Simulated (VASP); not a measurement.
# MgTe (Fm-3m) in VASP: further runs, part 2 of 3

VASP 6.6.1. Earlier steps stand in the parts before.

## 3. G0W0 quasiparticle levels, LDA

File POSCAR:

```
MgTe
1.0
    0.0000000000      2.9723952200      2.9723952200
    2.9723952200      0.0000000000      2.9723952200
    2.9723952200      2.9723952200      0.0000000000
Te Mg
1 1
Direct
    0.5000000000      0.5000000000      0.5000000000
    0.0000000000      0.0000000000      0.0000000000
```

File INCAR.step1:

```
SYSTEM = MgTe
  PREC = Accurate
  ENCUT = 450
  EDIFF = 1E-8
  ISMEAR = 0
  SIGMA = 0.01
  LREAL = .False.
  LASPH = .True.
  NELM = 100
  ALGO = Normal
  LWAVE = .True.
  LCHARG = .False.
  GGA = CA
```

File INCAR.step2:

```
SYSTEM = MgTe
  PREC = Accurate
  ENCUT = 450
  EDIFF = 1E-8
  ISMEAR = 0
  SIGMA = 0.01
  LREAL = .False.
  LASPH = .True.
  NELM = 1
  ALGO = Exact
  LWAVE = .True.
  LCHARG = .False.
  GGA = CA
  NBANDS = 123
  LOPTICS = .True.
  ISTART = 1
```

File INCAR.step3:

```
SYSTEM = MgTe
  PREC = Accurate
  ENCUT = 450
  EDIFF = 1E-8
  ISMEAR = 0
  SIGMA = 0.01
  LREAL = .False.
  LASPH = .True.
  ALGO = EVGW0
  LWAVE = .False.
  LCHARG = .False.
  GGA = CA
  NELMGW = 1
  NBANDS = 123
  ENCUTGW = 100
  NOMEGA = 50
  PRECFOCK = Fast
  ISTART = 1
  NBANDSGW = 12
```

File KPOINTS:

```
Automatic mesh
0
Gamma
  4 4 4
  0 0 0
```

Potentials or basis: VASP PAW LDA potentials, release 64 (Te_GW, Mg_GW).

Run with:

```bash
> cat potpaw_LDA.64/Te_GW/POTCAR potpaw_LDA.64/Mg_GW/POTCAR > POTCAR
> cp INCAR.step1 INCAR
> mpirun -np 1 vasp_std > vasp.out
> cp INCAR.step2 INCAR
> mpirun -np 1 vasp_std > vasp.out
> cp INCAR.step3 INCAR
> mpirun -np 1 vasp_std > vasp.out
```

OUTCAR:

```text
SYSTEM = MgTe
   PREC = Accurate
   ENCUT = 450
   EDIFF = 1E-8
   ISMEAR = 0
   LREAL = .False.
   LASPH = .True.
   GGA = CA
   NELMGW = 1
   ENCUTGW = 100
   PRECFOCK = Fast
   ISTART = 1

 ion  position               nearest neighbor table
   1  0.500  0.500  0.500-   2 2.97   2 2.97   2 2.97   2 2.97   2 2.97   2 2.97
   2  0.000  0.000  0.000-   1 2.97   1 2.97   1 2.97   1 2.97   1 2.97   1 2.97

  LATTYP: Found a face centered cubic cell.
 ALAT       =     5.9447904400

  Lattice vectors:

 A1 = (   0.0000000000,   2.9723952200,   2.9723952200)
 A2 = (   2.9723952200,   0.0000000000,   2.9723952200)
 A3 = (   2.9723952200,   2.9723952200,   0.0000000000)

Analysis of symmetry for initial positions (statically):
=====================================================================
 Subroutine PRICEL returns:
 Original cell was already a primitive cell.

 Routine SETGRP: Setting up the symmetry group for a
 face centered cubic supercell.

 Subroutine GETGRP returns: Found 48 space group operations
 (whereof 48 operations were pure point group operations)
 out of a pool of 48 trial point group operations.

The static configuration has the point symmetry O_h .

Analysis of symmetry for dynamics (positions and initial velocities):
=====================================================================
 Subroutine PRICEL returns:
 Original cell was already a primitive cell.

 Routine SETGRP: Setting up the symmetry group for a
 face centered cubic supercell.

 Subroutine GETGRP returns: Found 48 space group operations
 (whereof 48 operations were pure point group operations)
 out of a pool of 48 trial point group operations.

The dynamic configuration has the point symmetry O_h .

 Subroutine INISYM returns: Found 48 space group operations
 (whereof 48 operations are pure point group operations),
 and found     1 'primitive' translations

----------------------------------------------------------------------------------------

                                     Primitive cell

  volume of cell :      52.5230

  direct lattice vectors                    reciprocal lattice vectors
     0.000000000  2.972395220  2.972395220    -0.168214508  0.168214508  0.168214508
     2.972395220  0.000000000  2.972395220     0.168214508 -0.168214508  0.168214508
     2.972395220  2.972395220  0.000000000     0.168214508  0.168214508 -0.168214508

  length of vectors
     4.203601633  4.203601633  4.203601633     0.291356075  0.291356075  0.291356075

  position of ions in fractional coordinates (direct lattice)
     0.500000000  0.500000000  0.500000000
     0.000000000  0.000000000  0.000000000

  ion indices of the primitive-cell ions
   primitive index   ion index
                 1           1
                 2           2

[... 24 lines left out ...]
 Found      8 irreducible k-points:

 Following reciprocal coordinates:
            Coordinates               Weight
  0.000000  0.000000  0.000000      1.000000
  0.250000  0.000000  0.000000      8.000000
  0.500000  0.000000  0.000000      4.000000
  0.250000  0.250000  0.000000      6.000000
  0.500000  0.250000  0.000000     24.000000
 -0.250000  0.250000  0.000000     12.000000
  0.500000  0.500000  0.000000      3.000000
 -0.250000  0.500000  0.250000      6.000000
   k-points           NKPTS =      8   k-points in BZ     NKDIM =     64   number of bands    NBANDS=    123
   number of dos      NEDOS =    301   number of ions     NIONS =      2
   total plane-waves  NPLWV =  27000
   dimension x,y,z NGX =    30 NGY =   30 NGZ =   30
   dimension x,y,z NGXF=    60 NGYF=   60 NGZF=   60
   ions per type =               1   1
   NGX,Y,Z   is equivalent  to a cutoff of  11.86, 11.86, 11.86 a.u.
   NGXF,Y,Z  is equivalent  to a cutoff of  23.73, 23.73, 23.73 a.u.
 SYSTEM =  MgTe
   PREC   = accura    normal or accurate (medium, high low for compatibility)
   ISTART =      1    job   : 0-new  1-cont  2-samecut
   ICHARG =      0    charge: 1-file 2-atom 10-const
   ISPIN  =      1    spin polarized calculation?
   LNONCOLLINEAR =      F non collinear calculations
   LSORBIT =      F    spin-orbit coupling
   LASPH  =      T    aspherical Exc in radial PAW
   ENCUT  =  450.0 eV  33.07 Ry    5.75 a.u.   7.27  7.27  7.27*2*pi/ulx,y,z
   NELM   =     60;   NELMIN=  2; NELMDL=  0     # of ELM steps
   EDIFF  = 0.1E-07   stopping-criterion for ELM
   LREAL  =      F    real-space projection
   EDIFFG = 0.1E-06   stopping-criterion for IOM
   NSW    =      0    number of steps for IOM
   IBRION =     -1    ionic relax: 0-MD 1-quasi-New 2-CG
   NFREE  =      0    steps in history (QN), initial steepest desc. (CG)
   ISIF   =      0    stress and relaxation
   ISYM   =      3    0-nonsym 1-usesym 2-fastsym
   POTIM  = 0.5000    time-step for ionic-motion
   TEBEG  =    0.0;   TEEND  =   0.0 temperature during run
   PSTRESS=    0.0 pullay stress
   NELECT =       8.0000    total number of electrons
   NUPDOWN=      -1.0000    fix difference up-down
   EMIN   =  10.00;   EMAX   =-10.00  energy-range for DOS
   EFERMI =   0.00;   METHOD = LEGACY
   ISMEAR =     0;   SIGMA  =   0.01  broadening in eV -4-tet -1-fermi 0-gaus
   EFERMI_NEDOS =   21; number of points for ismear=-14 and -15
   IALGO  =     38    algorithm
   IMIX   =      4    mixing-type and parameters
     AMIX     =   0.40;   BMIX     =  1.00
     AMIX_MAG =   1.60;   BMIX_MAG =  1.00
  volume/ion in A,a.u.               =      26.26       177.22
  Fermi-wavevector in a.u.,A,eV,Ry     =   0.874289  1.652166 10.400035  0.764381
  Thomas-Fermi vector in A             =   1.993799
   LORBIT       =      0    0 simple, 1 ext, 2 COOP (PROOUT), +10 PAW based schemes
   GGA     = CA    functional components
   LHFCALC =     T    Hartree Fock is set to
   PRECFOCK=fast      Normal, Fast or Accurate (Low or Medium for compatibility)
   ENCUT4O =  -1.0   cutoff for four orbital integrals eV
   NKREDX  =     1    reduce k-point grid by
   NKREDY  =     1    reduce k-point grid by
   NKREDZ  =     1    reduce k-point grid by
   AEXX    =    1.0000 exact exchange contribution
   HFSCREEN=    0.0000 screening length (either q_TF or 0.3 A-1)
   HFSCREENC=   0.0000 screening length for correlation (either q_TF or 0.3 A-1)
   ENCUTFOCK=  -1.0 apply spherical cutoff to Coloumb kernel
   IVDW    =     0    specifies the selected vdW correction
   LEPSILON=     F    determine dielectric tensor
   LRPA    =     F    only Hartree local field effects (RPA)
   LRPAFORCE           =     F    calculate RPA forces
   ENCUTGW             = 100.0    cutoff for response function in eV
   ENCUTGWSOFT         =  80.0    soft cutoff for Coulomb kernel in GW response function in eV
   ENCUTLF             =  -1.0    cutoff for local field effects
   NELMGW              =     1    number of iterations in solving QP/BSE equation
   NELMHF              =     1    number of iterations in the inner HF iteration
   NKREDLFX            =     1    NKREDLFY  =   1   NKREDLFZ  =   1
 non-spin polarized calculation
 Gauss-broadening in eV      SIGMA  =   0.01
  energy-cutoff  :      450.00
  volume of cell :       52.52
 maximum number of plane-waves:      1158
 NGX is ok and might be reduce to    30
  NGX = 16; NGY = 16; NGZ = 16
   NGX = 15   NGY = 15   NGZ = 15
 maximum number of plane-waves:       125
 NGX is ok and might be reduce to    14

 QP shifts <psi_nk| G(iteration)W_0 |psi_nk>: iteration 1
 for sc-GW calculations column KS-energies equals QP-energies in previous step
 and V_xc(KS)=  KS-energies - (<T + V_ion + V_H > + <T+V_H+V_ion>^1  + <V_x>^1)

 k-point   1 :       0.0000    0.0000    0.0000
  band No.  KS-energies  QP-energies   sigma(KS)   V_xc(KS)     V^pw_x(r,r')   Z            occupation Imag(sigma)

      1      -7.0042      -7.3711     -11.3864     -10.8498     -17.1997       0.6838       2.0000       1.2175
      2       4.4506       4.0581     -11.4374     -10.9185     -12.6885       0.7565       2.0000       0.1008
      3       4.4506       4.0581     -11.4374     -10.9185     -12.6885       0.7565       2.0000       0.1008
      4       4.4506       4.0581     -11.4374     -10.9185     -12.6885       0.7565       2.0000       0.1008
      5       6.4566       7.2341      -8.2886      -9.2996      -4.6190       0.7691       0.0000      -0.0309
      6      10.4526      10.7351      -7.9070      -8.2794      -3.5391       0.7585       0.0000      -0.0958
      7      10.4526      10.7351      -7.9070      -8.2794      -3.5391       0.7585       0.0000      -0.0958
      8      10.4526      10.7351      -7.9070      -8.2794      -3.5391       0.7585       0.0000      -0.0958
      9      12.6226      13.0927      -7.8699      -8.5173      -2.3828       0.7260       0.0000      -0.3268
     10      12.6226      13.0927      -7.8699      -8.5173      -2.3828       0.7260       0.0000      -0.3268
     11      12.6226      13.0927      -7.8699      -8.5173      -2.3828       0.7260       0.0000      -0.3268
     12      12.7441      13.1658      -8.4440      -9.0116      -3.6985       0.7431       0.0000      -0.1424
[... 100 lines left out ...]
      1      -5.4881      -5.6887     -11.9916     -11.6994     -17.2589       0.6863       2.0000       0.9440
      2       1.2042       0.6598     -10.3130      -9.5649     -12.4825       0.7277       2.0000       0.1655
      3       1.2042       0.6598     -10.3130      -9.5649     -12.4825       0.7277       2.0000       0.1655
      4       1.6611       1.2664      -9.9951      -9.4587     -11.7685       0.7359       2.0000       0.1361
      5       7.6083       8.0605      -9.0247      -9.6203      -5.3646       0.7593       0.0000      -0.0540
      6       9.6239      10.0992      -7.9476      -8.5827      -3.4363       0.7484       0.0000      -0.1150
      7      10.8368      11.1335      -8.1813      -8.5734      -3.6661       0.7569       0.0000      -0.1172
      8      10.8368      11.1335      -8.1813      -8.5734      -3.6661       0.7569       0.0000      -0.1172
      9      15.1881      15.7168      -8.5555      -9.2877      -2.7566       0.7221       0.0000      -0.5187
     10      15.1881      15.7168      -8.5555      -9.2877      -2.7566       0.7221       0.0000      -0.5187
     11      17.2165      17.7727      -8.5861      -9.3315      -2.8831       0.7463       0.0000      -0.5790
     12      18.7882      19.1042      -9.1126      -9.5394      -3.2646       0.7405       0.0000      -0.6147
```

It took 43 s on 1 thread of Intel Xeon 6975P-C (Granite Rapids), shared host; peak memory 0.44 GiB.

What came out:

```
Band gap on the k mesh, mean-field level : 0.30 eV, indirect (least direct gap 2.01 eV)
Quasiparticle gap                        : 1.15 eV
Least direct quasiparticle gap           : 3.08 eV
```

Mean-field levels at points of the mesh, in eV from the valence-band top:
| k point | band 1 | band 2 | band 3 | band 4 | band 5 | band 6 | band 7 | band 8 |
| --- | --- | --- | --- | --- | --- | --- | --- | --- |
| (0.00, 0.00, 0.00) | -11.45 | 0.00 | 0.00 | 0.00 | 2.01 | 6.00 | 6.00 | 6.00 |
| (0.50, 0.00, 0.00) | -10.32 | -4.89 | -0.51 | -0.51 | 3.09 | 4.37 | 4.37 | 5.90 |
| (0.50, 0.50, 0.00) | -9.98 | -4.11 | -1.83 | -1.83 | 0.30 | 3.05 | 9.87 | 9.87 |

Caveat: the k mesh is coarse (spacing up to 0.46 Å⁻¹), so the values aren't converged; screening cutoff and mesh are small and nothing is extrapolated, so the quasiparticle values aren't converged; spin-orbit coupling is left out, which moves the levels of the heavy elements. A k mesh can miss the band edges.

(Continued in part 3 of 3.)

Refining the calculation:

There is a warning in the output of one of the VASP runs behind these results (MgTe, GW on LDA, 4×4×4 mesh):

```
Automatic setting of frequency mesh for GW failed. Frequency mesh
properly not suitable for determining QP energies. Consider
increasing number of kpoints.
```

The frequency grid, with NOMEGA = 50 and OMEGAMAX left to VASP, is too coarse for a Kohn–Sham gap of 0.30 eV. The warning speaks of k-points, but it appears when OMEGAMAX/NOMEGA is more than about half the Kohn–Sham gap, and a denser frequency grid ends it on the same k mesh.

So the calculation was run again with these lines in the INCAR, all else as before:

```
NOMEGA = 224
OMEGAMAX = 30
```

The warning no longer appears. A third run, with NOMEGA = 336, tests whether that is enough.

|  | first run | second run | third run |
| --- | --- | --- | --- |
| quasiparticle gap (eV) | 1.15 | 1.13 | 1.12 |
| least direct quasiparticle gap (eV) | 3.08 | 3.05 | 3.05 |

Here the coarse grid did little harm: the three values of the gap lie within 0.03 eV, and those of the direct gap within 0.03 eV. That could only be known by checking. The k mesh, the bands and the response cutoff are unchanged, so this says nothing about their convergence.

All runs used VASP 6.6.1, the later ones in a build with local bug fixes that don't change this comparison. The second took 75 s on one core of an Intel Xeon 6975P-C, on a shared host.
